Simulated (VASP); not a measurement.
Here is a VASP 6.6.1 calculation.

Contents of INCAR:

```
  PREC = Accurate
  ENCUT = 600
  EDIFF = 1E-6
  ISMEAR = 0
  SIGMA = 0.2846
  LREAL = F
  LASPH = T
  NELM = 120
  ALGO = Normal
  ISIF = 2
  LWAVE = F
  LCHARG = T
  GGA = PE
  LELF = T
  LVHAR = T
  NBANDS = 37
  ISYM = 0
  GGA_COMPAT = F
```

Contents of KPOINTS:

```
Automatic mesh
0
Gamma
  5 5 3
  0.5 0.5 0.5
```

POSCAR

```
Mg3Ge2
1.0
    2.1009340000      3.6389200000      0.0000000000
   -2.1009340000      3.6389200000      0.0000000000
    0.0000000000      0.0000000000      6.6423140000
Mg Ge
3 2
Direct
    0.0000000000      0.0000000000      0.0000000000
    0.3333000000      0.3334000000      0.6300000000
    0.6667000000      0.6666000000      0.3700000000
    0.3333000000      0.3334000000      0.2350000000
    0.6667000000      0.6666000000      0.7650000000
```

Potentials or basis: VASP PAW PBE potentials, release 64 (Mg_sv, Ge_d).

The run is started by

```console
$ cat potpaw_PBE.64/Mg_sv/POTCAR potpaw_PBE.64/Ge_d/POTCAR > POTCAR
$ mpirun -np 1 vasp_std > vasp.out
```

Q: Predict the pressure.

A: 6.5 GPa.

Q: Estimate the largest force.

A: 1.083 eV/Å.

Stress tensor (GPa, compression positive):
```
7.02 0.01 0.00
0.01 7.03 0.00
0.00 0.00 5.58
```

Caveat: the cutoff is under 1.25 times the usual one of these potentials, so pressure, stress and relaxed cells hold a basis-set (Pulay) error; the cell stands under pressure; forces of over 1 eV/Å act on the atoms, so gaps and moduli don't describe the material at rest.

A second look at the settings:

There is a fault in the input of the VASP run above. ENCUT = 600 eV leaves little margin over the default cutoff (ENMAX) of the Mg_sv potential. An incomplete basis shows most in the stress, where it acts as a false pressure (Pulay stress), and so also in a relaxed cell. The usual choice for stresses is about 1.3 times the largest ENMAX.

So the calculation was run again with this line in the INCAR, all else as before:

```
ENCUT = 650
```

|  | first run | second run |
| --- | --- | --- |
| pressure (GPa) | 6.55 | 6.30 |
| largest force on an atom (eV/Å) | 1.083 | 1.081 |

With the change the pressure falls by 0.25 GPa. As far as this setting goes, the second run's values are the better ones. The other settings and the input cell are as before, and weren't tested.

Both runs used VASP 6.6.1, the later one in a build with local bug fixes that don't change this comparison. The second took 6.4 min on one core of an Intel Xeon Platinum 8375C, on a shared host.
